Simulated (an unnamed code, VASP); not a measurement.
# Cross-check of AlAs between VASP and the unnamed code, part 2 of 2

One calculation is typed for both programs; each brings its own data sets and cutoff. How far apart do they land?

VASP 6.6.1 and the unnamed code.

So far: Set-up; VASP: G0W0 gap, PBE.

**3. The unnamed code: G0W0 gap, PBE**

Level of this step: the unnamed code beside VASP: G0W0 on Kohn-Sham DFT, plane waves, PBE, G0W0 (unnamed code).

The unnamed code runs on its default PAW (the set named soft_2) files.

The same cell, functional and mesh now go to the unnamed code, which takes its cutoff from its data sets.

input.yaml reads:

```yaml
crystal:
  lattice:
    - [0.0, 2.8304, 2.8304]
    - [2.8304, 0.0, 2.8304]
    - [2.8304, 2.8304, 0.0]
  atoms:
    - { symbol: Al, position: [0.0, 0.0, 0.0] }
    - { symbol: As, position: [0.25, 0.25, 0.25] }
hamiltonian:
  xc: pbe
  pseudopotentials: { kind: paw }
kpoints:
  mp_grid: { grid: [6, 6, 6] }
scf:
  occupations: { method: fixed }
gw:
  n_empty_bands: 100
  ecut_chi: 100.0
  qp_bands: [v2, c2]
  qp_kpoints: band_edges
  screening: { model: contour_deformation }
```

The run is started by

```sh
dft run input.yaml --threads 4 --pin off --max-ram 9216MiB --backend cpu --events-out ev --progress --plain --runs-dir out
```

Numbers of over 12 decimals in the logs are rounded to 6 here.

The log of the run:

```text
Engine: dft, x86_64-unknown-linux-gnu
Pseudopotentials: kind: paw
Pseudopotential: Al, paw, valence charge 3, recommended cutoff 420 eV (normal), Al.paw
Pseudopotential: As, paw, valence charge 15, recommended cutoff 420 eV (normal), As.paw
Functional definition: PBE
  parameter kappa = 0.804
  parameter beta = 0.066725
  exchange = pbe_x(kappa = kappa, mu = beta*pi^2/3)
  correlation = pbe_c(beta = beta)
Crystal: 2 atoms, lattice volume = 45.350 Å³
Basis set: ecut = 420 eV, 893 PW (Γ)
Bands: 13, of which v1, the nominal top of the filled ones, is band 9 counted from 1 (8 counted from 0)
Symmetry: 24 space group operations
Space group: F-43m (ITA 216), of the structure as read, at distance tolerance 3.6e-5 Å
k-points: 16 of 216 (time reversal used)
Non-local potential: Al, projectors of the file, l = 0: 2, l = 1: 2, l = 2: 1
Non-local potential: As, projectors of the file, l = 0: 2, l = 1: 2, l = 2: 3, l = 3: 1
PAW form: soft (Blöchl's): semilocal exchange-correlation on the pseudo side does not see the compensation charge
PAW one-centre angular grid: Al, 110 points (default); XC on 64 Gauss nodes
PAW one-centre angular grid: As, 590 points (default); XC on 64 Gauss nodes
Initial density: superposition of atomic densities (neutral atoms: chi_scale 0, normalization atom), corrected by the library's trained network
Initial wavefunctions: pseudopotential atomic-orbital guess
Functional: x = pbe(κ = 0.804, μ = 0.219515), c = pbe(β = 0.066725)
SCF iter   1: F=—  HF=-5394.591881 eV  |F-HF|=—  |Δ(HF+E_count)|=         —  Δρ=1.42e-3  dr2=1.65e-3  ethr=1.77e-3  ⟨swp⟩=4.6  Hψ=1068  notcnv=0  defer=27
preconditioner: auto → none  [insulator: Δε(μ)=1.420 eV  Ē_g=9.905 eV  n_scr=14 (ndim 8)  ℏωp=15.6 eV  f_vac=0.006  ε∞_Penn≈3.5]
SCF iter   2: F=—  HF=-5394.591187 eV  |F-HF|=—  |Δ(HF+E_count)|=   6.94e-4  Δρ=4.38e-4  dr2=8.07e-5  ethr=9.14e-6  ⟨swp⟩=2.1  Hψ=409  notcnv=0  defer=27
SCF iter   3: F=—  HF=-5394.591226 eV  |F-HF|=—  |Δ(HF+E_count)|=   3.85e-5  Δρ=1.75e-4  dr2=8.73e-6  ethr=4.48e-7  ⟨swp⟩=2.1  Hψ=267  notcnv=0  defer=17
SCF iter   4: F=—  HF=-5394.591236 eV  |F-HF|=—  |Δ(HF+E_count)|=   9.87e-6  Δρ=2.26e-5  dr2=2.21e-7  ethr=4.85e-8  ⟨swp⟩=3.0  Hψ=352  notcnv=0  defer=30
iter 5 did not close the SCF: its close was put off for the readings that it lacked (scf_convergence_deferred on its scf_iter line)
SCF iter   5: F=-5394.591236 eV  HF=-5394.591236 eV  |F-HF|=2.35e-8  |Δ(HF+E_count)|=   1.29e-7  Δρ=9.63e-6  dr2=2.31e-8  ethr=1.23e-9  ⟨swp⟩=2.0  Hψ=352  notcnv=0  defer=32
SCF iter   6: F=-5394.591236 eV  HF=-5394.591236 eV  |F-HF|=5.59e-10  |Δ(HF+E_count)|=   2.94e-8  Δρ=1.25e-6  dr2=4.92e-10  ethr=1.28e-10  ⟨swp⟩=3.7  Hψ=932  notcnv=0
SCF 1 converged in 6 iterations: F = -5394.591236 eV  dr2 = 4.92e-10
  greatest PAW one-centre occupation: 0.999 electrons in one spin orbital (limit 2), on the As atom at site 1 (counted from 0), in its partial waves of l = 2
NSCF: frozen V_eff on 16 k-points
G₀W₀ screening: q 1/16
G₀W₀ screening: q 2/16 (q-point 6)
G₀W₀ screening: q 3/16 (q-point 7)
G₀W₀ screening: q 4/16 (q-point 8)
G₀W₀ screening: q 5/16 (q-point 11)
G₀W₀ screening: q 6/16 (q-point 14)
G₀W₀ screening: q 7/16 (q-point 15)
G₀W₀ screening: q 8/16 (q-point 9)
G₀W₀ screening: q 9/16 (q-point 12)
G₀W₀ screening: q 10/16 (q-point 16)
G₀W₀ screening: q 11/16 (q-point 2)
G₀W₀ screening: q 12/16 (q-point 3)
G₀W₀ screening: q 13/16 (q-point 5)
G₀W₀ screening: q 14/16 (q-point 10)
G₀W₀ screening: q 15/16 (q-point 4)
G₀W₀ screening: q 16/16 (q-point 13)
G₀W₀ self-energy: k 1/9
G₀W₀ self-energy: k 2/9
G₀W₀ self-energy: k 3/9
G₀W₀ self-energy: k 4/9
G₀W₀ self-energy: k 5/9
G₀W₀ self-energy: k 6/9
G₀W₀ self-energy: k 7/9
G₀W₀ self-energy: k 8/9
G₀W₀ self-energy: k 9/9
NSCF: frozen V_eff on 1 k-points
NSCF: frozen V_eff on 1 k-points
SCF converged after 6 iterations
Free energy (F): -5394.591236 eV
Harris-Foulkes:  -5394.591236 eV  (|F-HF|=5.59e-10)
Internal energy: -5394.591236 eV  (E = F + TS)
E sigma→0 (E₀):  -5394.591236 eV
Fermi energy:    6.372202 eV
--- Per-component energies (eV) ---
  E_band       = -266.154100
  E_kinetic    = 126.864606
  E_local      = -2113.773741  (includes V_loc(G=0)·N_el)
  E_nonlocal   = -659.943125
  E_hartree    = 1130.806094
  E_xc         = -119.120821
  E_vxc        = -108.470842  (∫ρ·V_xc dr)
  E_paw        = -2303.088195  (= ΣΔE_a)
  E_vpaw       = 227.557432  (= ΣTr[D̂ρ^β])
  E_aug_tail   = 0.000006  (compensation charges beyond the density's cutoff)
  E_ewald      = -1456.336059
  E_smearing   = -0.000000  (= −TS)
  E_closure    = -0.000000  (closes the sum)
  Σ components = -5394.591236   (vs F -5394.591236, Δ=0.00e0)
--- Band table (eV; the first three rows and the last of 16) ---
  k-point 0: bands = [... 5 lower, -5.4914, 6.3722, 6.3722, 6.3722, 8.4254, 10.6720, 10.6720, 10.6720]
  k-point 1: bands = [... 5 lower, -5.2235, 4.2796, 6.1104, 6.1104, 9.2010, 11.1072, 11.1072, 11.5720]
  k-point 2: bands = [... 5 lower, -4.5460, 1.8879, 5.7115, 5.7115, 8.7459, 11.2432, 11.2432, 13.8753]
  k-point 15: bands = [... 5 lower, -3.5024, 1.1889, 3.4440, 3.6916, 9.5472, 10.4938, 13.5009, 14.2103]
--- G₀W₀: contour deformation, 7 samples at zero and on the imaginary axis and 2 off it, 216 q-points, 100 empty bands' worth ---
  eigenvalues of the whole cell's RPA ε∞ on this k-mesh (on a slab, of 1 + 4πα/V) = 10.1340, 10.1340, 10.1340; static W/v taken at q = 0 is 0.098678
  bands read: the sum over 109 bands ends inside a degenerate multiplet in 1 slot, whose members it reads at an even weight; the widest, k=4: bands 109 to 110 (counted from 1) at 1/2 each
  gw.qp_kpoints: band_edges: 9 of 16 stored k-points solved, in 1 pass; an edge of the gap read off the rows below is read off those points alone
    valence top: of the k-points left out ik 7 came nearest to being solved in a further pass, in band 9 (counted from 1, as in the quasiparticle table): it holds the edge there only if its correction is more favourable than any solved in that band by at least 0.877 eV; those differ by 0.113 eV
    conduction bottom: of the k-points left out ik 10 came nearest to being solved in a further pass, in band 10 (counted from 1, as in the quasiparticle table): it holds the edge there only if its correction is more favourable than any solved in that band by at least 0.657 eV; those differ by 0.411 eV
    ik  band        ε_KS         Σx   Σc(E_QP)       V_xc       Z   E_QP_lin       E_QP  E_QP is
     0     8      6.3722   -15.7632     1.2649   -13.9412  0.7702     5.8116     5.8151  root
     0     9      6.3722   -15.7632     1.2649   -13.9412  0.7702     5.8116     5.8151  root
     0    10      8.4254    -9.5860    -3.7845   -13.8124  0.7832     8.8695     8.8674  root
     0    11     10.6720    -6.6750    -4.2758   -11.2059  0.7642    10.9282    10.9271  root
     1     8      6.1104   -15.6548     1.3343   -13.7518  0.7680     5.5379     5.5417  root
     1     9      6.1104   -15.6548     1.3343   -13.7518  0.7680     5.5379     5.5417  root
     1    10      9.2010    -8.4708    -3.8955   -12.7139  0.7780     9.5500     9.5486  root
     1    11     11.1072    -6.6586    -4.4173   -11.3338  0.7580    11.3663    11.3651  root
     2     8      5.7115   -15.6512     1.4923   -13.5665  0.7642     5.1145     5.1190  root
     2     9      5.7115   -15.6512     1.4923   -13.5665  0.7642     5.1145     5.1190  root
     2    10      8.7459    -7.9660    -3.7804   -12.0343  0.7815     9.0349     9.0340  root
     2    11     11.2432    -6.0554    -4.4399   -10.7162  0.7597    11.4649    11.4640  root
     3     8      5.5503   -15.6846     1.5634   -13.5185  0.7625     4.9428     4.9477  root
     3     9      5.5503   -15.6846     1.5634   -13.5185  0.7625     4.9428     4.9477  root
     3    10      8.5190    -7.9967    -3.7156   -11.9886  0.7828     8.7962     8.7954  root
     3    11     11.0608    -5.8002    -4.3684   -10.3676  0.7637    11.2606    11.2599  root
     4     8      5.5917   -15.3632     1.4867   -13.2798  0.7635     4.9904     4.9951  root
     4     9      5.5917   -15.3632     1.4867   -13.2798  0.7635     4.9904     4.9951  root
     4    10      9.6688    -6.4453    -3.9892   -10.6174  0.7753     9.8521     9.8516  root
     4    11     10.3085    -9.0606    -4.0950   -13.5280  0.7692    10.6829    10.6808  root
     6     8      4.2665   -15.0857     1.9060   -12.5554  0.7481     3.6350     3.6422  root
     6     9      5.1133   -15.4641     1.7004   -13.1385  0.7581     4.4823     4.4881  root
     6    10      9.3446    -6.9013    -3.8922   -10.9872  0.7791     9.5388     9.5383  root
     6    11     11.1600    -6.7920    -4.3589   -11.3724  0.7610    11.3824    11.3815  root
[...]
9     8      4.5860   -15.3279     1.9096   -12.7656  0.7514     3.9261     3.9334  root
     9     9      4.5860   -15.3279     1.9096   -12.7656  0.7514     3.9261     3.9334  root
     9    10      8.3726    -5.9478    -3.6749    -9.7047  0.7853     8.4547     8.4546  root
     9    11      9.3782    -6.2676    -3.8751   -10.2888  0.7824     9.5245     9.5242  root
    12     8      4.2052   -15.3641     2.0759   -12.6185  0.7459     3.5271     3.5355  root
    12     9      4.2052   -15.3641     2.0759   -12.6185  0.7459     3.5271     3.5355  root
    12    10      7.8138    -5.5152    -3.5775    -9.1237  0.7895     7.8447     7.8447  root
    12    11      8.6734    -6.5288    -3.6588   -10.3146  0.7861     8.8006     8.8003  root
```

Wall time 19 s (4 threads of Intel Xeon Platinum 8488C (Sapphire Rapids), shared host); peak memory 0.54 GiB.

The column dr2 measures how far the density is from self-consistency, as an energy; F and HF (Harris–Foulkes) agree once it is small.

**4. Side by side**

Known differences besides the potentials themselves: the two programs' PAW sets differ in cores and partial waves; the data sets hold 18 valence electrons in the unnamed code (default PAW (the set named soft_2) files) and 8 in VASP; the cutoff is 420 eV in the unnamed code and 300 eV in VASP; VASP leaves aspherical gradient terms in its spheres out (LASPH is not set), the unnamed code keeps them; the unnamed code integrates over frequency by contour deformation, VASP on a grid of NOMEGA points. Total energies have different zeros and are not compared.

Both answers:

```
                 quantity  unnamed  VASP  difference
G0W0 gap on the mesh (eV)    2.03  1.96       +0.07
    PBE gap under it (eV)    1.44  1.43       +0.01
```

**5. Results**

| Property | Result |
| --- | --- |
| difference in G0W0 gap on the mesh (G0W0 gap, PBE) | 0.069 eV |

The difference in G0W0 gap on the mesh is 0.069 eV (G0W0 gap, PBE), within the 0.15 eV picked in this series as the mark of a large difference. Such differences can come from data sets, numerical settings and the points named under the comparisons, not from the functional's error against experiment.

[Lines on the potential files, build, host, timing and source positions are cut from VASP's logs without a mark.]

[Logs are printed without paths, hosts, clocks, repeated set-up lines and the standing remarks that a program may print on its own settings, such as how far it seeks lower states.]

[Hosts, paths, dates, database ids (printed as entryN), source tags and the programs' standing remarks are cut or masked in the printed files.]
